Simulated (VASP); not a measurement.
Here is a VASP 6.6.1 calculation.

The input INCAR:

```
SYSTEM = AlOs
  ALGO = Normal
  DIPOL = 0.5 0.5 0.500
  EDIFF = 1E-6
  ENCUT = 520
  GGA = CA
  GGA_COMPAT = .False.
  IDIPOL = 3
  ISIF = 2
  ISMEAR = 1
  LASPH = .True.
  LCHARG = .False.
  LDIPOL = .True.
  LREAL = .False.
  LWAVE = .False.
  NBANDS = 19
  NELM = 120
  NELMDL = -8
  PREC = Accurate
  SIGMA = 0.2
```

KPOINTS

```
k-points
0
Gamma
  6 6 1
  0 0 0
```

Contents of POSCAR:

```
AlOs
1.0
    2.9979119800      0.0000000000      0.0000000000
    0.0000000000      2.9979119800      0.0000000000
    0.0000000000      0.0000000000     10.4968679700
Al Os
2 2
Direct
    0.0000000000      0.0000000000      0.2857995364
    0.0000000000      0.0000000000      0.5714001545
    0.5000000000      0.5000000000      0.4285998455
    0.5000000000      0.5000000000      0.7142004636
```

Potentials or basis: VASP PAW LDA potentials, release 64 (Al, Os).

The run is started by

```bash
$ cat potpaw_LDA.64/Al/POTCAR potpaw_LDA.64/Os/POTCAR > POTCAR
$ mpirun -np 1 vasp_std > vasp.out
```

Question: Estimate the largest force.

Answer: 1.563 eV/Å.

Question: What does it give for the band gap on the k mesh?

Answer: Zero (bands 11 and 12 overlap by 1.53 eV).

Forces in eV/Å, atoms in the order of the input:
```
Al   0.000  0.000  1.563
Al   0.000  0.000  0.612
Os   0.000  0.000 -0.918
Os   0.000  0.000 -1.257
```

Caveat: spin-orbit coupling is left out, which moves the levels of the heavy elements.

Time and hardware: the LDA single point behind this (4 atoms in its input) took 60 s (wall time) on one MPI rank of Intel Xeon 8259CL. The host was shared with other jobs.

Follow-up:

The output of the VASP run above holds a warning:

```
The minimum charge density times volume of the cell along the axis
of the dipole correction is larger 1E-1, which could mean that your
workfunction is not accurate as there is no field free region in
your cell. Please consider either increasing the size of your cell
along the dipole correction (vacuum dimension) or perhaps
increasing the precision of your calculation.
```

The vacuum is too thin. The density hasn't died away where the dipole correction puts its step in the potential, so the correction isn't reliable.

The run was repeated with 8 Å more vacuum around the slab, and nothing else changed.

The warning no longer appears.

|  | first run | second run |
| --- | --- | --- |
| energy per atom, σ → 0 (eV) | -7.7669 | -7.7625 |
| largest force on an atom (eV/Å) | 1.563 | 1.622 |

With the change the energy per atom rises by 0.0044 eV and the largest force rises by 0.059 eV/Å. As far as this setting goes, the second run's values are the better ones. The other settings are as before, and weren't tested.

Both runs used VASP 6.6.1, the later one in a build with local bug fixes that don't change this comparison. The second took 44 s on one core of an Intel Xeon 6975P-C, on a shared host.
